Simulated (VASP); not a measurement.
Wanted: the native input for a VASP 6.6.1 run.

| Quantity | Value |
| --- | --- |
| Task | relaxation of cell and atoms |
| Functional | PBE |
| Potentials or basis | VASP PAW PBE potentials, release 64 (Si, Ge_d) |
| Cutoff | 520 eV |
| k mesh | 3 × 6 × 4 |
| Occupations | gaussian, width 0.15 eV |
| Spin | no spin polarisation |
| Further INCAR settings | PREC = Normal; LREAL = Auto; ALGO = Fast; EDIFF = 1e-05; ISYM = 0; IBRION = 2; EDIFFG = -0.03; NSW = 110; ISIF = 3 |

The structure of Si3Ge lies in POSCAR:

```
Si3Ge
1.0
    7.9092672100      0.1030504700      0.1434897600
    0.0515252300      3.9884023400     -0.0408778500
    0.1013994100     -0.0577740200      5.4223013000
Si Ge
6 2
Direct
    0.2476351600      0.5135888200      0.4847109700
    0.7479862200      0.5110986600      0.5002321500
    0.2530996900      0.0170187200      0.7490844900
    0.7564005800      0.0126263400      0.7428418300
    0.9940902400      0.4886412700      0.2438081600
    0.5052935100      0.4878028500      0.2684684100
    0.0011240400      0.9921792800      0.0008922600
    0.5097106200      0.0105677200      0.9931143000
```

The cell was built by a generator and needn't be a form met in nature.

These files were run (other wordings do the same):

INCAR

```
PREC = Normal
ENCUT = 520
EDIFF = 1E-5
ISMEAR = 0
SIGMA = 0.15
LREAL = Auto
LASPH = True
NELM = 80
ALGO = Fast
ISIF = 3
LWAVE = False
LCHARG = False
GGA = PE
IBRION = 2
NSW = 110
EDIFFG = -0.03
ISYM = 0
KPAR = 2
```

KPOINTS

```
Automatic mesh
0
Gamma
  3 6 4
```

Potentials or basis: VASP PAW PBE potentials, release 64 (Si, Ge_d).

Command:

```bash
$ cat potpaw_PBE.64/Si/POTCAR potpaw_PBE.64/Ge_d/POTCAR > POTCAR
$ mpirun -np 2 vasp_std > vasp.out
```

Results of the run:

```
Relaxed volume                         : 21.14 Å³/atom
Relaxed cell                           : a = 7.828 Å, b = 3.914 Å, c = 5.520 Å, α = 90.00°, β = 89.99°, γ = 90.02°
Space group after relaxing (to 0.05 Å) : P-4m2 (No. 115)
Energy gained by relaxing              : 45.1 meV/atom
Ionic steps                            : 25
Pressure after relaxing                : 0.0 GPa
Largest force after relaxing           : 0.016 eV/Å
Band gap on the k mesh                 : 0.39 eV
```

Caveat: an odd mesh through Γ misses points on the zone boundary, where band edges often lie.

Run time: 11 min on 2 MPI ranks on Intel(R) Xeon(R) Platinum 8375C CPU @ 2.90GHz (Ice Lake), with other jobs on the host, peak memory 0.25 GiB a rank.

Checking the settings:

The output of the VASP run above holds a warning:

```
You have a (more or less) 'small supercell' and for smaller cells
it is recommended to use the reciprocal-space projection scheme!
The real-space optimization is not efficient for small cells and it
is also less accurate ...
Therefore, set LREAL=.FALSE. in the INCAR file.
```

LREAL = Auto evaluates the projectors on a real-space grid. That approximation is meant to save time in large cells, and LREAL = .FALSE. avoids its error.

So the calculation was run again with this line in the INCAR, and nothing else changed:

```
LREAL = .FALSE.
```

The warning no longer appears.

|  | first run | second run |
| --- | --- | --- |
| relaxed volume per atom (Å³) | 21.14 | 21.17 |
| relaxed length of the first cell vector (Å) | 7.828 | 7.835 |
| relaxed length of the second cell vector (Å) | 3.914 | 3.917 |
| relaxed length of the third cell vector (Å) | 5.520 | 5.518 |
| gap on the k mesh (eV) | 0.39 | 0.40 |

Here the values hardly move, which could only be known by checking.

Both runs used VASP 6.6.1, the later one in a build with local bug fixes. The second took 7.2 min on one core of an Intel Xeon 6975P-C, on a shared host.
